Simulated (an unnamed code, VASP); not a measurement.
## CuI (Marshite) in two plane-wave programs

Aim: how closely do two programs agree when they are given the same cell, functional and k mesh?

Program: the unnamed code. Level of theory: plane waves, with VASP 6.6.1 beside it; G0W0 gap at PBE. Results are calculated unless marked as measured.

The database entry behind the starting cell differs from later determinations by our own check (about 0.15 % long (mineral sample)), so it need not match the best structure at ambient conditions.

In doubt: one-shot GW on d or f shells is unsure, so the values of those runs are not to be relied on.

## (1) Set-up

Symmetry: F-43m, No. 216, cubic system. Conventional cell: a = 6.063 Å, b = 6.063 Å, c = 6.063 Å, α = 90.00°, β = 90.00°, γ = 90.00°. Nearest to Cu lie 4 I at 2.63 Å. I has 4 Cu at 2.63 Å nearest. Farther neighbours and most contacts between anions are not listed.

## (2) VASP: G0W0 gap, PBE

Quasiparticle shifts depend on high empty states and on the cores, so they are the hardest test of two PAW sets.

Lines of VASP's logs that name or quote its potential files are left out.

The run reads the wave functions of an earlier VASP run, which isn't shown here.

INCAR reads:

```
SYSTEM = CuI
PREC = Accurate
ENCUT = 440
ISMEAR = 0
SIGMA = 0.01
LREAL = .FALSE.
GGA = PE
NBANDS = 168
LASPH = .TRUE.
ALGO = EVGW0
NELMGW = 1
ENCUTGW = 120
NOMEGA = 48
PRECFOCK = Fast
NBANDSGW = 24
LWAVE = .FALSE.
LCHARG = .FALSE.
```

POSCAR reads:

```
CuI
1.0
    0.0000000000      3.0315000000      3.0315000000
    3.0315000000      0.0000000000      3.0315000000
    3.0315000000      3.0315000000      0.0000000000
Cu I
1 1
Direct
    0.2500000000      0.2500000000      0.2500000000
    0.0000000000      0.0000000000      0.0000000000
```

KPOINTS reads:

```
Automatic mesh
0
Gamma
4 4 4
0 0 0
```

PAW data sets: Cu_GW and I_GW (PBE family, release 64).

Command:

```bash
mpirun -np 8 vasp_std
```

Numbers of over 12 decimals in the logs are rounded to 6 here.

Log:

```text
[banner, memory and clock lines left out]
running    8 mpi-ranks, on    1 nodes
 distrk:  each k-point on    8 cores,    1 groups
 distr:  one band on    1 cores,    8 groups

 POSCAR found type information on POSCAR CuI
 POSCAR found :  2 types and       2 ions
|                                                                             |
|           W    W    AA    RRRRR   N    N  II  N    N   GGGG   !!!           |
|           W    W   A  A   R    R  NN   N  II  NN   N  G    G  !!!           |
|           W    W  A    A  R    R  N N  N  II  N N  N  G       !!!           |
|           W WW W  AAAAAA  RRRRR   N  N N  II  N  N N  G  GGG   !            |
|           WW  WW  A    A  R   R   N   NN  II  N   NN  G    G                |
|           W    W  A    A  R    R  N    N  II  N    N   GGGG   !!!           |
|                                                                             |
|     For optimal performance we recommend to set                             |
|       NCORE = 2 up to number-of-cores-per-socket                            |
|     NCORE specifies how many cores store one orbital (NPAR=cpu/NCORE).      |
|     This setting can greatly improve the performance of VASP for DFT.       |
|     The default, NCORE=1 might be grossly inefficient on modern             |
|     multi-core architectures or massively parallel machines. Do your [...]  |
|     Unfortunately you need to use the default for GW and RPA                |
|     calculations (for HF NCORE is supported but not extensively tested      |
|     yet).                                                                   |
|                                                                             |

|                                                                             |
|           W    W    AA    RRRRR   N    N  II  N    N   GGGG   !!!           |
|           W    W   A  A   R    R  NN   N  II  NN   N  G    G  !!!           |
|           W    W  A    A  R    R  N N  N  II  N N  N  G       !!!           |
|           W WW W  AAAAAA  RRRRR   N  N N  II  N  N N  G  GGG   !            |
|           WW  WW  A    A  R   R   N   NN  II  N   NN  G    G                |
|           W    W  A    A  R    R  N    N  II  N    N   GGGG   !!!           |
|                                                                             |
|     The default for ENCUTGWSOFT is different in this version of VASP.       |
|     please manually set ENCUTGWSOFT =120 in the INCAR file.                 |
|                                                                             |

 LDA part: xc-table for (Slater+PW92), standard interpolation
 found WAVECAR, reading the header
 POSCAR, INCAR and KPOINTS ok, starting setup
 FFT: planning ... GRIDC
 FFT: planning ... GRID_SOFT
 FFT: planning ... GRID
 reading WAVECAR
 the WAVECAR file was read successfully
 initial charge from wavefunction

 The Fermi energy was updated, please check that it is located mid-gap
 values below the HOMO (VB) or above the LUMO (CB) will cause erroneous energies
 E-fermi :   4.5312

 calculate exact exchange contribution
 the WAVEDER file was read successfully
energies w=
    0.000    0.000    0.499    0.000    0.995    0.000    1.488    0.000
    1.975    0.000    2.454    0.000    2.926    0.000    3.390    0.000
    3.844    0.000    4.290    0.000    4.728    0.000    5.159    0.000
    5.584    0.000    6.004    0.000    6.421    0.000    6.835    0.000
    7.248    0.000    7.663    0.000    8.081    0.000    8.504    0.000
    8.934    0.000    9.373    0.000    9.825    0.000   10.292    0.000
   10.778    0.000   11.285    0.000   11.820    0.000   12.388    0.000
   12.994    0.000   13.646    0.000   14.353    0.000   15.127    0.000
   15.980    0.000   16.933    0.000   18.006    0.000   19.230    0.000
   20.645    0.000   22.304    0.000   24.282    0.000   26.688    0.000
   29.680    0.000   33.509    0.000   38.580    0.000   45.612    0.000
   55.997    0.000   72.835    0.000  104.718    0.000  187.579    0.000
 responsefunction array rank=     176
 LDA part: xc-table for (Slater+PW92), standard interpolation

 allocating   6 responsefunctions rank=   176
 shmem allocating  48 responsefunctions rank=   176
 response function shared by NCSHMEM nodes    1
 Doing            6  frequencies on each core in blocks of           48
NQ=   1    0.0000    0.0000    0.0000,
|.........|.........|.........|.........|.........|.........|.........|.........
 performed        247000 updates of chi_q(r,r)
 total number of BLAS operations         56.59 Gflops
NQ=   2    0.2500    0.0000    0.0000,
|.........|.........|.........|.........|.........|.........|.........|.........
 performed        720000 updates of chi_q(r,r)
 total number of BLAS operations        156.00 Gflops
NQ=   3    0.5000    0.0000    0.0000,
|.........|.........|.........|.........|.........|.........|.........|.........
 performed       1128000 updates of chi_q(r,r)
 total number of BLAS operations        248.34 Gflops
NQ=   4    0.2500    0.2500    0.0000,
|.........|.........|.........|.........|.........|.........|.........|.........
 performed       1601000 updates of chi_q(r,r)
 total number of BLAS operations        351.46 Gflops
NQ=   5    0.5000    0.2500    0.0000,
|.........|.........|.........|.........|.........|.........|.........|.........
 performed       2251000 updates of chi_q(r,r)
 total number of BLAS operations        503.72 Gflops
NQ=   6   -0.2500    0.2500    0.0000,
|.........|.........|.........|.........|.........|.........|.........|.........
 performed       2837000 updates of chi_q(r,r)
 total number of BLAS operations        629.89 Gflops
NQ=   7    0.5000    0.5000    0.0000,
|.........|.........|.........|.........|.........|.........|.........|.........
 performed       3197000 updates of chi_q(r,r)
 total number of BLAS operations        717.22 Gflops
NQ=   8   -0.2500    0.5000    0.2500,
|.........|.........|.........|.........|.........|.........|.........|.........
 performed       3654000 updates of chi_q(r,r)
 total number of BLAS operations        830.55 Gflops
 resolving degeneracies of screened two electron integrals

 calculate QP shifts <psi_nk| G(iteration)W_0 |psi_nk>: iteration 1
 entering main loop
```

Parts of OUTCAR (step 2):

```text
ion  position               nearest neighbor table
   1  0.250  0.250  0.250-   2 2.63   2 2.63   2 2.63   2 2.63
   2  0.000  0.000  0.000-   1 2.63   1 2.63   1 2.63   1 2.63

  LATTYP: Found a face centered cubic cell.
 ALAT       =     6.0630000000

 Subroutine GETGRP returns: Found 24 space group operations
 (whereof 24 operations were pure point group operations)

The static configuration has the point symmetry T_d .

 Found      8 irreducible k-points:

   k-points           NKPTS =      8   k-points in BZ     NKDIM =     64   number of bands    NBANDS=    168

   dimension x,y,z NGX =    30 NGY =   30 NGZ =   30
   dimension x,y,z NGXF=    60 NGYF=   60 NGZF=   60

   ENCUT  =  440.0 eV  32.34 Ry    5.69 a.u.   7.33  7.33  7.33*2*pi/ulx,y,z

   NELECT =      18.0000    total number of electrons

  energy-cutoff  :      440.00
  volume of cell :       55.72
      direct lattice vectors                 reciprocal lattice vectors
     0.000000000  3.031500000  3.031500000    -0.164934851  0.164934851  0.164934851
     3.031500000  0.000000000  3.031500000     0.164934851 -0.164934851  0.164934851
     3.031500000  3.031500000  0.000000000     0.164934851  0.164934851 -0.164934851

 k-points in reciprocal lattice and weights: Automatic mesh
   0.00000000  0.00000000  0.00000000       0.016
   0.25000000  0.00000000  0.00000000       0.125
   0.50000000  0.00000000  0.00000000       0.062
   0.25000000  0.25000000  0.00000000       0.094
   0.50000000  0.25000000  0.00000000       0.375
  -0.25000000  0.25000000  0.00000000       0.188
   0.50000000  0.50000000  0.00000000       0.047
  -0.25000000  0.50000000  0.25000000       0.094

 E-fermi :   4.5312

 QP shifts <psi_nk| G(iteration)W_0 |psi_nk>: iteration 1
 for sc-GW calculations column KS-energies equals QP-energies in previous step
 and V_xc(KS)=  KS-energies - (<T + V_ion + V_H > + <T+V_H+V_ion>^1  + <V_x>^1)
 k-point   1 :       0.0000    0.0000    0.0000
  band No.  KS-energies  QP-energies   sigma(KS)   V_xc(KS)     V^pw_x(r,r')   Z            occupation Imag(sigma)
    ...
      6       2.1237       1.3765     -20.0530     -18.8701     -28.3490       0.6316       2.0000       0.2454
      7       3.9765       3.2623     -18.0101     -16.9940     -23.0786       0.7030       2.0000       0.1543
      8       3.9765       3.2623     -18.0101     -16.9940     -23.0786       0.7030       2.0000       0.1543
      9       3.9765       3.2623     -18.0101     -16.9940     -23.0786       0.7030       2.0000       0.1543
     10       5.0859       5.4276      -8.8783      -9.3167      -4.9214       0.7795       0.0000      -0.0813
     11       8.8559       9.0506      -9.0159      -9.2708      -4.7717       0.7637       0.0000      -0.1144
     12       8.8559       9.0506      -9.0159      -9.2708      -4.7717       0.7637       0.0000      -0.1144
     13       8.8559       9.0506      -9.0159      -9.2708      -4.7717       0.7637       0.0000      -0.1144
    ...

 k-point   2 :       0.2500    0.0000    0.0000
  band No.  KS-energies  QP-energies   sigma(KS)   V_xc(KS)     V^pw_x(r,r')   Z            occupation Imag(sigma)
    ...
      6       2.1146       1.3712     -20.0088     -18.8292     -28.3014       0.6302       2.0000       0.2470
      7       2.7012       1.9778     -19.3606     -18.2520     -26.6492       0.6525       2.0000       0.2172
      8       3.6056       2.8638     -17.9978     -16.9305     -23.3992       0.6951       2.0000       0.1640
      9       3.6056       2.8638     -17.9978     -16.9305     -23.3992       0.6951       2.0000       0.1640
     10       6.2247       6.5559      -9.1924      -9.6209      -5.1463       0.7729       0.0000      -0.0906
     11       9.4114       9.6261      -9.2050      -9.4883      -4.9000       0.7579       0.0000      -0.1261
     12       9.4114       9.6261      -9.2050      -9.4883      -4.9000       0.7579       0.0000      -0.1261
     13       9.4484       9.6274      -9.1594      -9.3952      -4.8712       0.7594       0.0000      -0.1310
    ...

 k-point   3 :       0.5000    0.0000    0.0000
  band No.  KS-energies  QP-energies   sigma(KS)   V_xc(KS)     V^pw_x(r,r')   Z            occupation Imag(sigma)
    ...
      6       2.1518       1.4138     -20.1332     -18.9629     -28.4840       0.6306       2.0000       0.2481
      7       2.1963       1.4646     -19.9100     -18.7498     -28.1855       0.6307       2.0000       0.2560
      8       3.2672       2.5015     -17.9601     -16.8452     -23.6622       0.6868       2.0000       0.1740
      9       3.2672       2.5015     -17.9601     -16.8452     -23.6622       0.6868       2.0000       0.1740
     10       6.1126       6.4208      -9.3748      -9.7733      -5.5325       0.7734       0.0000      -0.0881
     11       9.3970       9.5833      -9.2262      -9.4716      -5.1183       0.7595       0.0000      -0.1230
     12       9.3970       9.5833      -9.2262      -9.4716      -5.1183       0.7595       0.0000      -0.1230
     13      11.3674      11.3519      -8.0284      -8.0080      -3.4148       0.7561       0.0000      -0.2158
    ...

 k-point   4 :       0.2500    0.2500    0.0000
  band No.  KS-energies  QP-energies   sigma(KS)   V_xc(KS)     V^pw_x(r,r')   Z            occupation Imag(sigma)
    ...
      6       2.1673       1.4206     -20.1678     -18.9890     -28.5204       0.6335       2.0000       0.2450
      7       2.8808       2.1784     -19.2493     -18.1861     -26.1979       0.6606       2.0000       0.2043
      8       3.0970       2.3404     -18.2801     -17.1610     -24.4090       0.6761       2.0000       0.1853
      9       3.0970       2.3404     -18.2801     -17.1610     -24.4090       0.6761       2.0000       0.1853
     10       7.1775       7.5331     -10.1672     -10.6351      -6.2265       0.7602       0.0000      -0.0973
     11       7.3634       7.4416      -8.3236      -8.4242      -4.4696       0.7773       0.0000      -0.0975
     12      10.7673      11.0240      -9.5472      -9.8886      -4.9096       0.7519       0.0000      -0.1773
     13      10.7673      11.0240      -9.5472      -9.8886      -4.9096       0.7519       0.0000      -0.1773
    ...

[... 4 further parts left out ...]
```

## A fault in the set-up: too few frequencies

One setting of VASP's run of step 2 needs a second look, although the log doesn't warn of it: the frequency grid. With NOMEGA = 48 and the range left to VASP, the grid reaches 188 eV, and near 10 eV its points lie 0.47 eV apart. Unless CSHIFT is set, fewer frequencies also mean a wider broadening of the response, and a wide broadening shifts the quasiparticle levels.

The rerun takes more frequencies, sets the end of the grid's dense part (OMEGAMAX), and fixes CSHIFT so that grid and broadening can be tested one at a time. After a fresh ground state and empty bands, the GW step runs with these changes:

```diff
-NOMEGA = 48
+NOMEGA = 384
+MAXMEM = 1400
+OMEGAMAX = 30
+CSHIFT = 0.2
```

MAXMEM only caps each rank's memory. Started by `mpirun -np 8 vasp_std`, it gives these band edges in OUTCAR:

```text
 k-point   1 :       0.0000    0.0000    0.0000
  band No.  KS-energies  QP-energies   sigma(KS)   V_xc(KS)     V^pw_x(r,r')   Z            occupation Imag(sigma)
    ...
      9       3.9764       3.2923     -17.9765     -16.9944     -23.0782       0.6966       2.0000       0.0615
     10       5.0859       5.4137      -8.8891      -9.3168      -4.9214       0.7665       0.0000      -0.0553
```

One finer run alone wouldn't show convergence, so it is part of a series:

| run | NOMEGA | OMEGAMAX (eV) | CSHIFT (eV) | spacing near 10 eV (eV) | gap (eV) |
| --- | --- | --- | --- | --- | --- |
| first run | 48 | default | default | 0.47 | 2.165 |
| the same again | 48 | default | default | 0.47 | 2.165 |
| test | 192 | 30 | 0.4 | 0.30 | 2.171 |
| test | 192 | 30 | 0.2 | 0.30 | 2.121 |
| rerun | 384 | 30 | 0.2 | 0.15 | 2.121 |
| test | 384 | 30 | 0.1 | 0.15 | 2.105 |

Doubling the grid from 192 to 384 points moves the gap by under 1 meV. Halving the broadening from 0.4 to 0.2 eV moves it by 49 meV, and halving it again by 17 meV. The rerun is thus converged in the frequency integration to about 0.04 eV. Differences are taken before rounding. The first run was on 8 MPI ranks of Intel Xeon 6975P-C (Granite Rapids), shared host. The new runs used another build of VASP 6.6.1, on 8 MPI ranks of AMD EPYC (Zen 5) in a virtual machine, shared host.

The quasiparticle gap on this mesh is 2.12 eV, not 2.17 eV: the first grid put it 0.04 eV (2 %) too high. Anything else that rests on VASP's first quasiparticle levels still carries the first grid's error. Convergence in the bands, the response cutoff and the k mesh is a separate matter, which this test doesn't settle.

(Part 1 of 2 ends here.)

[Lines on the potential files, build, host, timing and source positions are cut from VASP's logs without a mark.]

[Logs are printed without paths, hosts, clocks, repeated set-up lines and the standing remarks that a program may print on its own settings, such as how far it seeks lower states.]

[Hosts, paths, dates, database ids (printed as entryN), source tags and the programs' standing remarks are cut or masked in the printed files.]
